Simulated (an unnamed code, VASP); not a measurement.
# WO3: results and run times by method

The system is a crystal of composition WO3.

Cell: 4 atoms, space group Pm-3m, edges of 3.806 Å, angles of 90°, 13.79 Å³ per atom. Single points, run with the unnamed code. Settings: no spin polarisation.

| Method | Basis | k mesh | Gap (eV) | Pressure (GPa) | Wall time | Hardware | Notes |
| --- | --- | --- | --- | --- | --- | --- | --- |
| PBE | PAW, 420 eV | 6×6×6 | 0.64 | 3.8 | 0.94 s | 4 threads, Arm Neoverse N1 | also forces and stress |
| r²SCAN | PAW, 500 eV | 6×6×6 | 0.92 | −2.0 | 1.7 s | 2 threads, AMD EPYC 7R13 (Zen 3) | also forces, stress and bands on a path |
| B3LYP | PAW, 420 eV | 4×4×4 | 2.05 | 0.6 | 66 s | 1 × NVIDIA H100 + 2 threads, AMD EPYC 7R13 (Zen 3) | also forces, stress and bands on a path |
| HSE06 | PAW, 420 eV | 4×4×4 | 1.66 | −4.8 | 71 s | 1 × NVIDIA H100 + 2 threads, AMD EPYC 7R13 (Zen 3) | also forces, stress and bands on a path |
| HSE06 | PAW, 420 eV | 6×6×6 | 1.69 | −4.8 | 22 s | 1 × NVIDIA H100 + 2 threads, AMD EPYC 7R13 (Zen 3) | also forces, stress and bands on a path |
| PBE0 | PAW, 420 eV | 4×4×4 | 2.39 | −4.8 | 2.3 min | 2 threads, Intel Xeon Platinum 8259CL (Cascade Lake) | also forces, stress and bands on a path |
| G₀W₀@HSE06 | PAW, 420 eV | 4×4×4 | 1.38 | – | 11 s | 1 × NVIDIA H100 + 2 threads, AMD EPYC 7R13 (Zen 3) | 164 empty bands; screening to 120 eV; contour deformation |
| G₀W₀@PBEsol | PAW, 420 eV | 4×4×4 | 1.21 | – | 6.7 s | 1 × NVIDIA H100 + 2 threads, AMD EPYC 7R13 (Zen 3) | 408 empty bands; screening to 220 eV; contour deformation |

No ratio to PBE is drawn for the higher levels, since the runs differ in hardware and settings. From PBE to HSE06 (6×6×6 mesh) the gap goes from 0.64 to 1.69 eV. The 1.38 eV of G₀W₀@HSE06 is a quasiparticle gap; its starting point has 1.66 eV.

The cell is the same as above. Single points, run with VASP 6.6.1. Settings: a 4×4×4 k mesh; no spin polarisation.

| Method | Basis | Gap (eV) | Lowest direct exciton (eV) | Pressure (GPa) | Notes |
| --- | --- | --- | --- | --- | --- |
| PBE | PAW (O_GW, W_sv_GW), 450 eV | 0.59 | – | – | also fields on a grid |
| HSE06 | PAW (O, W_sv), 520 eV | 1.62 | – | −3.3 |  |
| G₀W₀@PBEsol | PAW (O_GW, W_sv_GW), 450 eV | 1.39 | – | – | 201 bands; screening to 100 eV; PRECFOCK = Fast |
| G₀W₀+BSE@PBE | PAW (O_GW, W_sv_GW), 450 eV | 1.25 | 2.05 | – | 201 bands; screening to 100 eV; BSE over 4 filled and 6 empty bands; PRECFOCK = Fast in GW |

The 1.39 eV of G₀W₀@PBEsol is a quasiparticle gap; its starting point has 0.51 eV. The exciton of G₀W₀+BSE@PBE is to be compared with that run's direct quasiparticle gap of 2.39 eV.

The starting cell is the same as above. Relaxations of cell and atoms, run with the unnamed code. Settings: plane waves to 420 eV with PAW; no spin polarisation.

| Method | k mesh | Relaxed volume (Å³/atom) | Gap (eV) | Wall time | Hardware | Notes |
| --- | --- | --- | --- | --- | --- | --- |
| PBE | 7×7×7 | 14.00 | 0.69 | 7.0 s | 1 thread, Intel Xeon at 2.3 GHz |  |
| HSE06 | 4×4×4 | 13.53 | 1.70 | 40 s | 1 × NVIDIA H100 + 2 threads, AMD EPYC 7R13 (Zen 3) | also fields on a grid |

No ratio is drawn from the two times, since the runs differ in hardware and settings.

Starting cell: 4 atoms, space group Pm-3m, edges of 3.826 Å, angles of 90°, 14.00 Å³ per atom. Relaxations of cell and atoms, run with the unnamed code. Settings: a 6×6×6 k mesh; no spin polarisation. Hardware for each run: 2 threads of an Arm Neoverse V1.

| Method | Basis | Relaxed volume (Å³/atom) | Gap (eV) | Wall time | Notes |
| --- | --- | --- | --- | --- | --- |
| PBEsol | PAW, 420 eV | 13.71 | 0.57 | 4.4 s |  |
| r²SCAN | PAW, 500 eV | 13.68 | 0.93 | 7.9 s | also fields on a grid |

No ratio is drawn from the two times, since the runs differ in settings.

Each step of the G₀W₀+BSE@PBE run was launched with `mpirun -np 1 vasp_std > vasp.out`.

Times are wall-clock times, each measured once on a shared host, where other jobs can slow it. Other jobs may have used the GPU too. The unnamed code was a development build of December 2026, and later builds may differ in speed. Gaps are read on the k mesh, which can miss the band edges. The results hold for the settings shown, and need not be converged.

Refining the calculation:

The output of one of the VASP runs behind these results (WO3, GW on PBEsol, 4×4×4 mesh) holds a warning:

```
Automatic setting of frequency mesh for GW failed. Frequency mesh
properly not suitable for determining QP energies. Consider
increasing number of kpoints.
```

The frequency grid, with NOMEGA = 64 and OMEGAMAX left to VASP, is too coarse for a Kohn–Sham gap of 0.51 eV. By default VASP stretches the grid to reach the deepest valence level, and W_sv_GW holds deep semicore states, so few points are left for the transitions near the gap. The warning speaks of k-points, but it appears when OMEGAMAX/NOMEGA is more than about half the Kohn–Sham gap, and a denser frequency grid ends it on the same k mesh.

The run was repeated with these lines in the INCAR, all else as before:

```
NOMEGA = 128
OMEGAMAX = 30
```

The warning no longer appears. A third run, with NOMEGA = 224, tests whether that is enough.

|  | first run | second run | third run |
| --- | --- | --- | --- |
| quasiparticle gap (eV) | 1.39 | 1.13 | 1.14 |
| least direct quasiparticle gap (eV) | 2.52 | 2.25 | 2.26 |

The coarse grid made the gap 0.26 eV wider than the second run's. Refining further moves it by only 0.01 eV, so about 1.14 eV is the value to keep from these settings. The k mesh, the bands and the response cutoff are unchanged, so this says nothing about their convergence.

All runs used VASP 6.6.1, the later ones in a build with local bug fixes that don't change this comparison.

One of the unnamed-code runs was started with `dft run input.yaml --threads 4 --pin off --max-ram 6144MiB --backend cpu --events-out ev --progress --plain --runs-dir out`.
